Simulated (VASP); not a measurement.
# Os (P6_3/mmc) in VASP: a series of runs

The runs below take Os through single point, relaxation of cell and atoms, with PBE.

All numbers are computed with VASP 6.6.1; they aren't measurements. Logs are shortened: lines on timing, memory, paths and dates and some standing lists are left out, and cuts for length are marked.

## Step 1: The cell of the first run

Symmetry: P6_3/mmc, No. 194, hexagonal system. The conventional cell has a = 2.753 Å, b = 2.753 Å, c = 4.351 Å, α = 90.00°, β = 90.00°, γ = 120.00°. Os (site symmetry -6m2) has 12 Os at 2.69 to 2.75 Å within 3.6 Å.

## Step 2: Single point, PBE

Input file INCAR:

```
ALGO     = Normal         # electronic algorithm
EDIFF    = 1E-6           # SCF threshold, eV
ENCUT    = 520            # plane-wave cutoff, eV
GGA      = PE             # functional
ISIF     = 2              # what is computed and relaxed
ISMEAR   = 0              # smearing method
LASPH    = T              # aspherical terms in the spheres
LCHARG   = F              # write CHGCAR
LREAL    = F              # projectors in reciprocal space
LWAVE    = F              # write WAVECAR
NBANDS   = 15             # bands
NELM     = 100            # most SCF steps
PREC     = Accurate       # precision mode
SIGMA    = 0.1            # smearing width, eV
```

Input file KPOINTS:

```
k-points
0
Gamma
  18 18 10
```

Input file POSCAR:

```
Os
1.0
    2.7527795436      0.0000000000      0.0000000000
   -1.3763897718      2.3839770158      0.0000000000
    0.0000000000      0.0000000000      4.3509113959
Os
2
Direct
    0.0000000000      0.0000000000      0.0000000000
    0.3333333333      0.6666666667      0.5000000000
```

Potentials or basis: VASP PAW PBE potentials, release 64 (Os).

On the command line:

```bash
$ cat potpaw_PBE.64/Os/POTCAR > POTCAR
$ mpirun -np 1 vasp_std > vasp.out
```

OUTCAR:

```text
EDIFF = 1E-6
   ENCUT = 520
   GGA = PE
   ISIF = 2
   ISMEAR = 0
   LASPH = T
   LREAL = F
   NELM = 100
   PREC = Accurate

 ion  position               nearest neighbor table
   1  0.000  0.000  0.000-   2 2.69   2 2.69   2 2.69   2 2.69   2 2.69   2 2.69
   2  0.333  0.667  0.500-   1 2.69   1 2.69   1 2.69   1 2.69   1 2.69   1 2.69

  LATTYP: Found a hexagonal cell.
 ALAT       =     2.7527795436
 C/A-ratio  =     1.5805520664

  Lattice vectors:

 A1 = (   2.7527795436,   0.0000000000,   0.0000000000)
 A2 = (  -1.3763897718,   2.3839770158,   0.0000000000)
 A3 = (   0.0000000000,   0.0000000000,   4.3509113959)

Analysis of symmetry for initial positions (statically):
=====================================================================
 Subroutine PRICEL returns:
 Original cell was already a primitive cell.

 Routine SETGRP: Setting up the symmetry group for a
 hexagonal supercell.

 Subroutine GETGRP returns: Found 24 space group operations
 (whereof 12 operations were pure point group operations)
 out of a pool of 24 trial point group operations.

The static configuration has the point symmetry D_3h.
 The point group associated with its full space group is D_6h.

Analysis of symmetry for dynamics (positions and initial velocities):
=====================================================================
 Subroutine PRICEL returns:
 Original cell was already a primitive cell.

 Routine SETGRP: Setting up the symmetry group for a
 hexagonal supercell.

 Subroutine GETGRP returns: Found 24 space group operations
 (whereof 12 operations were pure point group operations)
 out of a pool of 24 trial point group operations.

The dynamic configuration has the point symmetry D_3h.
 The point group associated with its full space group is D_6h.

 Subroutine INISYM returns: Found 24 space group operations
 (whereof 12 operations are pure point group operations),
 and found     1 'primitive' translations

----------------------------------------------------------------------------------------

                                     Primitive cell

  volume of cell :      28.5531

  direct lattice vectors                    reciprocal lattice vectors
     2.752779544  0.000000000  0.000000000     0.363269192  0.209733566  0.000000000
    -1.376389772  2.383977016  0.000000000     0.000000000  0.419467131  0.000000000
     0.000000000  0.000000000  4.350911396     0.000000000  0.000000000  0.229836903

  length of vectors
     2.752779544  2.752779544  4.350911396     0.419467131  0.419467131  0.229836903

  position of ions in fractional coordinates (direct lattice)
     0.000000000  0.000000000  0.000000000
     0.333333333  0.666666667  0.500000000

  ion indices of the primitive-cell ions
   primitive index   ion index
                 1           1
                 2           2

----------------------------------------------------------------------------------------

 KPOINTS: k-points

Automatic generation of k-mesh.
 Grid dimensions read from file:
 generate k-points for:   18   18   10

 Generating k-lattice:

  Cartesian coordinates                     Fractional coordinates (reciprocal lattice)
     0.020181622  0.011651865  0.000000000     0.055555556  0.000000000  0.000000000
     0.000000000  0.023303730  0.000000000     0.000000000  0.055555556  0.000000000
     0.000000000  0.000000000  0.022983690     0.000000000  0.000000000  0.100000000

  Length of vectors
     0.023303730  0.023303730  0.022983690

  Shift w.r.t. Gamma in fractional coordinates (k-lattice)
     0.000000000  0.000000000  0.000000000

 Subroutine IBZKPT returns following result:
 ===========================================

 Found    222 irreducible k-points:

 Following reciprocal coordinates:
            Coordinates               Weight
  0.000000  0.000000  0.000000      1.000000
  0.055556  0.000000  0.000000      6.000000
  0.111111  0.000000  0.000000      6.000000
  0.166667  0.000000  0.000000      6.000000
  0.222222  0.000000  0.000000      6.000000
  0.277778  0.000000  0.000000      6.000000
[... 16 lines left out ...]
  0.333333  0.111111  0.000000     12.000000
  0.388889  0.111111  0.000000     12.000000
 [... further k-points ...]
   k-points           NKPTS =    222   k-points in BZ     NKDIM =    222   number of bands    NBANDS=     15
   number of dos      NEDOS =    301   number of ions     NIONS =      2
   total plane-waves  NPLWV =  12800
   dimension x,y,z NGX =    20 NGY =   20 NGZ =   32
   dimension x,y,z NGXF=    40 NGYF=   40 NGZF=   64
   ions per type =               2
   NGX,Y,Z   is equivalent  to a cutoff of  12.08, 12.08, 12.23 a.u.
   NGXF,Y,Z  is equivalent  to a cutoff of  24.16, 24.16, 24.45 a.u.
 SYSTEM =  unknown system
   PREC   = accura    normal or accurate (medium, high low for compatibility)
   ISTART =      0    job   : 0-new  1-cont  2-samecut
   ICHARG =      2    charge: 1-file 2-atom 10-const
   ISPIN  =      1    spin polarized calculation?
   LNONCOLLINEAR =      F non collinear calculations
   LSORBIT =      F    spin-orbit coupling
   LASPH  =      T    aspherical Exc in radial PAW
   ENCUT  =  520.0 eV  38.22 Ry    6.18 a.u.   5.12  5.12  8.09*2*pi/ulx,y,z
   NELM   =    100;   NELMIN=  2; NELMDL= -5     # of ELM steps
   EDIFF  = 0.1E-05   stopping-criterion for ELM
   LREAL  =      F    real-space projection
   EDIFFG = 0.1E-04   stopping-criterion for IOM
   NSW    =      0    number of steps for IOM
   IBRION =     -1    ionic relax: 0-MD 1-quasi-New 2-CG
   NFREE  =      0    steps in history (QN), initial steepest desc. (CG)
   ISIF   =      2    stress and relaxation
   ISYM   =      2    0-nonsym 1-usesym 2-fastsym
   POTIM  = 0.5000    time-step for ionic-motion
   TEBEG  =    0.0;   TEEND  =   0.0 temperature during run
   PSTRESS=    0.0 pullay stress
   NELECT =      16.0000    total number of electrons
   NUPDOWN=      -1.0000    fix difference up-down
   EMIN   =  10.00;   EMAX   =-10.00  energy-range for DOS
   EFERMI =   0.00;   METHOD = LEGACY
   ISMEAR =     0;   SIGMA  =   0.10  broadening in eV -4-tet -1-fermi 0-gaus
   EFERMI_NEDOS =   21; number of points for ismear=-14 and -15
   IALGO  =     38    algorithm
   IMIX   =      4    mixing-type and parameters
     AMIX     =   0.40;   BMIX     =  1.00
     AMIX_MAG =   1.60;   BMIX_MAG =  1.00
  volume/ion in A,a.u.               =      14.28        96.34
  Fermi-wavevector in a.u.,A,eV,Ry     =   1.349678  2.550522 24.784799  1.821631
  Thomas-Fermi vector in A             =   2.477245
   LORBIT       =      0    0 simple, 1 ext, 2 COOP (PROOUT), +10 PAW based schemes
   GGA     = PE    functional components
   LHFCALC =     F    Hartree Fock is set to
   AEXX    =    0.0000 exact exchange contribution
   IVDW    =     0    specifies the selected vdW correction
   LEPSILON=     F    determine dielectric tensor
   LRPA    =     F    only Hartree local field effects (RPA)
 non-spin polarized calculation
 Gauss-broadening in eV      SIGMA  =   0.10
  energy-cutoff  :      520.00
  volume of cell :       28.55
 maximum number of plane-waves:       786
   NGX = 11   NGY = 11   NGZ = 17

 number of electron      15.9999999 magnetization

 Free energy of the ion-electron system (eV)
  ---------------------------------------------------
  ext. energy  EPLUGINS =         0.00000000
  ---------------------------------------------------
  free energy    TOTEN  =       -22.49898762 eV

  energy without entropy =      -22.49131398  energy(sigma->0) =      -22.49515080

 E-fermi :   9.1612     XC(G=0): -13.9408

 val. band max:        9.1503868986   @ k =   0.2222   0.0556   0.3000
 cond. band min:       9.1666558043   @ k =   0.4444   0.1111   0.4000
 fundamental gap:      0.0162689057
 Fermi energy:         9.1612319977

 k-point     1 :       0.0000    0.0000    0.0000
  band No.  band energies     occupation
      1      -1.5977      2.00000
      2       1.5601      2.00000
      3       6.1961      2.00000
      4       6.1961      2.00000
      5       6.4382      2.00000
      6       7.0084      2.00000
      7       7.0084      2.00000
      8       7.6460      2.00000
      9       7.6460      2.00000
     10       9.1823      0.76584
     11      10.7956      0.00000
     12      10.7956      0.00000
     13      17.9872      0.00000
     14      23.2038      0.00000
     15      25.8857      0.00000

 k-point     2 :       0.0556    0.0000    0.0000
  band No.  band energies     occupation
      1      -1.4750      2.00000
      2       1.6696      2.00000
      3       5.9169      2.00000
      4       6.3035      2.00000
      5       6.6842      2.00000
      6       6.9348      2.00000
      7       7.1085      2.00000
      8       7.5003      2.00000
      9       7.5586      2.00000
     10       8.5903      2.00000
     11      10.8560      0.00000
     12      11.5671      0.00000
     13      17.9768      0.00000
     14      23.4559      0.00000
     15      26.0465      0.00000

 k-point     3 :       0.1111    0.0000    0.0000
  band No.  band energies     occupation
      1      -1.1169      2.00000
      2       1.9765      2.00000
      3       5.5079      2.00000
      4       6.6212      2.00000
      5       6.7072      2.00000
      6       6.9085      2.00000
      7       7.0677      2.00000
      8       7.3270      2.00000
      9       7.4040      2.00000
     10       7.9676      2.00000
     11      11.0092      0.00000
     12      12.8895      0.00000
     13      17.9289      0.00000
     14      24.1363      0.00000
     15      26.4675      0.00000
[... 343 lines left out ...]
 k-point    23 :       0.3333    0.1111    0.0000
  band No.  band energies     occupation
      1       2.3396      2.00000
      2       2.7613      2.00000
      3       3.2353      2.00000
      4       5.2790      2.00000
      5       5.7057      2.00000
      6       6.7701      2.00000
      7       6.9715      2.00000
      8       9.8993      0.00000
      9      10.6773      0.00000
     10      11.5446      0.00000
     11      11.9619      0.00000
     12      17.4616      0.00000
     13      18.0651      0.00000
     14      20.2976      0.00000
     15      20.5566      0.00000

 k-point    24 :       0.3889    0.1111    0.0000
  band No.  band energies     occupation
      1       2.5221      2.00000
      2       2.6242      2.00000
      3       2.9773      2.00000
      4       5.6538      2.00000
      5       5.7177      2.00000
      6       6.6006      2.00000
      7       7.2855      2.00000
      8      10.6912      0.00000
      9      11.1102      0.00000
     10      11.5729      0.00000
     11      12.9503      0.00000
     12      15.9224      0.00000
     13      18.4079      0.00000
     14      19.5301      0.00000
     15      21.1639      0.00000

 [... further k-points ...]

------------------------ aborting loop because EDIFF is reached ----------------------------------------

  FORCE on cell =-STRESS in cart. coord.  units (eV):
  Direction    XX          YY          ZZ          XY          YZ          ZX
  --------------------------------------------------------------------------------------
  -------------------------------------------------------------------------------------
  Total       -0.0207241     -0.0207241     -0.0446727     -0.0000000      0.0000000      0.0000000
  in kB       -1.1628721     -1.1628721     -2.5066783     -0.0000000      0.0000000      0.0000000
  external PRESSURE =      -1.6108075 kB  Pullay stress =       0.0000000 kB

 VOLUME and BASIS-vectors are now :
 -----------------------------------------------------------------------------
  energy-cutoff  :      520.00
  volume of cell :       28.55
      direct lattice vectors                 reciprocal lattice vectors
     2.752779544  0.000000000  0.000000000     0.363269192  0.209733566  0.000000000
    -1.376389772  2.383977016  0.000000000     0.000000000  0.419467131  0.000000000
     0.000000000  0.000000000  4.350911396     0.000000000  0.000000000  0.229836903

 POSITION                                       TOTAL-FORCE (eV/Angst)
 -----------------------------------------------------------------------------------
      0.00000      0.00000      0.00000         0.000000     -0.000000      0.000000
     -0.00000      1.58932      2.17546        -0.000000      0.000000      0.000000
 -----------------------------------------------------------------------------------
    total drift:                                0.000000     -0.000000     -0.000000

  FREE ENERGIE OF THE ION-ELECTRON SYSTEM (eV)
  ---------------------------------------------------
  free  energy   TOTEN  =       -22.4989876214 eV

  energy  without entropy=      -22.4913139767  energy(sigma->0) =      -22.49515080
```

Wall time 24 s (1 thread of Intel Xeon 6975P-C (Granite Rapids), shared host); peak memory 0.2 GiB.

What came out:

```yaml
Free_energy: -22.4990 eV
Pressure: -0.2 GPa
Band_gap_on_the_k_mesh: zero (band 8 reaches 11.13 eV, above the bottom of band 9 at 7.32 eV)
```

Caveat: spin-orbit coupling is left out, which moves the levels of the heavy elements.

## Step 3: Single point, PBE

This run uses another cell than the first one: it holds 4 atoms, not 2.

Input file INCAR:

```
PREC = Accurate ; ENCUT = 520
EDIFF = 1E-7 ; ISMEAR = 0
SIGMA = 0.1 ; LREAL = False
LASPH = True ; NELM = 80
ALGO = Fast ; ISIF = 2
LWAVE = False ; LCHARG = False
GGA = PE ; NBANDS = 24
```

Input file KPOINTS:

```
regular mesh
0
Gamma
  18 18 5
```

Input file POSCAR:

```
Os
1.0
    2.7391448396      0.0000000000      0.0000000000
   -1.3695724198      2.3721690157      0.0000000000
    0.0000000000      0.0000000000      8.8171469083
Os
4
Direct
    0.0000000000      0.0000000000      0.0000000000
    0.3333333333      0.6666666667      0.2500000000
    0.0000000000      0.0000000000      0.5000000000
    0.6666666667      0.3333333333      0.7500000000
```

Potentials or basis: VASP PAW PBE potentials, release 64 (Os).

On the command line:

```bash
$ cat potpaw_PBE.64/Os/POTCAR > POTCAR
$ mpirun -np 1 vasp_std > vasp.out
```

Run time: 76 s. Hardware: 1 thread of Intel Xeon 6975P-C (Granite Rapids), shared host; peak memory 0.24 GiB.

Results (log left out):

```yaml
Free_energy: -44.6092 eV
Pressure: -0.1 GPa
Band_gap_on_the_k_mesh: zero (band 16 reaches 11.25 eV, above the bottom of band 17 at 7.62 eV)
```

Levels at points of the mesh, in eV from the Fermi level:
```tsv
k point	band 14	band 15	band 16	band 17	band 18	band 19
(0.00, 0.00, 0.00)	-2.36	-2.36	-0.77	-0.77	-0.12	0.07
(0.50, 0.00, 0.00)	0.39	1.40	2.20	2.24	2.37	2.40
```

Caveat: spin-orbit coupling is left out, which moves the levels of the heavy elements.

## Step 4: Relaxation of cell and atoms, PBE

This run uses another cell than the first one: it holds 6 atoms, not 2.

Input file INCAR:

```
PREC = Accurate
ENCUT = 600
EDIFF = 1E-7
ISMEAR = 0
SIGMA = 0.1
LREAL = F
LASPH = T
NELM = 100
ALGO = Normal
ISIF = 3
LWAVE = F
LCHARG = F
GGA = PE
IBRION = 2
NSW = 65
EDIFFG = -0.01
```

Input file KPOINTS:

```
Automatic mesh
0
Gamma
  18 18 4
```

Input file POSCAR:

```
Os
1.0
    2.7527795436      0.0000000000      0.0000000000
   -1.3763897718      2.3839770158      0.0000000000
    0.0000000000      0.0000000000     13.0527341876
Os
6
Direct
    0.0000000000      0.0000000000      0.0000000000
    0.3333333333      0.6666666667      0.1666666667
    0.6666666667      0.3333333333      0.3333333333
    0.0000000000      0.0000000000      0.5000000000
    0.6666666667      0.3333333333      0.6666666667
    0.3333333333      0.6666666667      0.8333333333
```

On the command line:

```bash
$ cat potpaw_PBE.64/Os/POTCAR > POTCAR
$ mpirun -np 1 vasp_std > vasp.out
```

Wall time 49 min (1 thread of AMD EPYC 9R45 (Zen 5), shared host); peak memory 0.39 GiB.

The run converged. Its results:

| Item | Value |
| --- | --- |
| Free energy | -66.9632 eV |
| Relaxed volume | 14.35 Å³/atom |
| Relaxed cell | a = 2.740 Å, b = 2.740 Å, c = 13.239 Å, α = 90.00°, β = 90.00°, γ = 120.00° |
| Space group after relaxing (to 0.05 Å) | P6_3/mmc (No. 194) |
| Energy gained by relaxing | 23.8 meV/atom |
| Ionic steps | 12 |
| Pressure after relaxing | 0.0 GPa |
| Largest force after relaxing | 0.007 eV/Å |

Forces on the atoms (eV/Å):
```
Os   0.000  0.000  0.000
Os   0.000  0.000 -0.007
Os   0.000  0.000  0.007
Os   0.000  0.000  0.000
Os   0.000  0.000 -0.007
Os   0.000  0.000  0.007
```

The path:
```csv
step,energy change (eV),largest force (eV/Å),pressure (GPa),volume (Å³)
1,0.0000,1.0600,1.73,85.66
2,0.0073,0.1263,-5.87,87.50
3,-0.1095,0.4623,-2.68,86.55
4,-0.0911,0.2223,8.88,84.34
5,-0.1318,0.1946,2.04,85.58
6,-0.1319,0.1748,-1.35,86.47
7,-0.1429,0.0164,0.24,86.03
8,-0.1429,0.0125,0.21,86.04
9,-0.1428,0.0121,-0.61,86.22
10,-0.1431,0.0121,-0.12,86.11
11,-0.1431,0.0025,0.17,86.05
12,-0.1431,0.0070,0.04,86.08
```

Final structure:
```
CELL_PARAMETERS angstrom
2.74003 0.00000 0.00000
-1.37002 2.37294 0.00000
0.00000 0.00000 13.23866
ATOMIC_POSITIONS crystal
Os 0.00000 0.00000 0.00000
Os 0.33333 0.66667 0.16284
Os 0.66667 0.33333 0.33716
Os 0.00000 0.00000 0.50000
Os 0.66667 0.33333 0.66284
Os 0.33333 0.66667 0.83716
```

Levels at points of the mesh, in eV from the Fermi level:
```
           k point  band 21  band 22  band 23  band 24  band 25  band 26  band 27  band 28
(0.00, 0.00, 0.00)    -2.48    -2.38    -2.38    -0.73    -0.73    -0.56    -0.56    -0.15
(0.50, 0.00, 0.00)     0.20     0.66     0.71     2.10     2.15     2.24     2.36     2.48
(0.00, 0.00, 0.50)    -2.50    -2.50    -1.11    -1.11    -0.58    -0.58    -0.58    -0.58
(0.50, 0.00, 0.50)     0.88     0.88     1.78     1.78     2.14     2.14     2.42     2.42
```

Caveat: the bands computed are all filled at some k points, so no gap is given; spin-orbit coupling is left out, which moves the levels of the heavy elements.

## Step 5: The runs side by side

```csv
task,cell,k mesh,cutoff (eV),gap on the mesh (eV),pressure (GPa)
single point,"a = 2.753, b = 2.753, c = 4.351 Å, angles 90.0, 90.0, 120.0°, 2 atoms",18 × 18 × 10,520,none,-0.2
single point,"a = 2.739, b = 2.739, c = 8.817 Å, angles 90.0, 90.0, 120.0°, 4 atoms",18 × 18 × 5,520,none,-0.1
relaxation of cell and atoms,"relaxed from a = 2.753, b = 2.753, c = 13.053 Å, angles 90.0, 90.0, 120.0°, 6 atoms",18 × 18 × 4,600,-,0.0
```

Alike in all rows: level PBE; potentials or basis VASP PAW PBE potentials, release 64 (Os); no spin polarisation; smearing gaussian 0.1 eV.

Caveats: spin-orbit coupling is left out, which moves the levels of the heavy elements; the bands computed are all filled at some k points, so no gap is given (some runs).

Total energies depend on the potentials used, so only differences within one code and one set of settings carry meaning.

The «fundamental gap» in VASP's log is the distance between the sampled levels on either side of the Fermi energy, which even a metal has on a finite mesh.

A closer look at the VASP input:

The output of one of the VASP runs behind these results (Os, PBE, 18×18×4 mesh) holds a warning:

```
Your highest band is occupied at some k-points! Unless you are
performing a calculation for an insulator or semiconductor, without
unoccupied bands, you have included TOO FEW BANDS!! Please increase
the parameter NBANDS in file INCAR to ensure that the highest band
is unoccupied at all k-points. It is always recommended to include
a few unoccupied bands to accelerate the convergence of
molecular-dynamics runs (even for insulators or semiconductors),
since the presence of unoccupied bands improves wavefunction
prediction and helps to suppress 'band-crossings'.
```

With 28 bands the highest one wasn't always empty. A run without an empty band can't tell whether further states should be occupied, and if they should, its results are off.

So the calculation was run again with this line in the INCAR, and nothing else changed:

```
NBANDS = 40
```

The warning no longer appears.

|  | first run | second run |
| --- | --- | --- |
| energy per atom, σ → 0 (eV) | -11.1591 | -11.1591 |
| relaxed volume per atom (Å³) | 14.35 | 14.35 |
| relaxed length of the first cell vector (Å) | 2.740 | 2.740 |
| relaxed length of the third cell vector (Å) | 13.239 | 13.239 |

Here the values hardly move, which could only be known by checking.

Both runs used VASP 6.6.1, the later one in a build with local bug fixes. The second took 39 min on one core of an Intel Xeon 6975P-C, on a shared host.
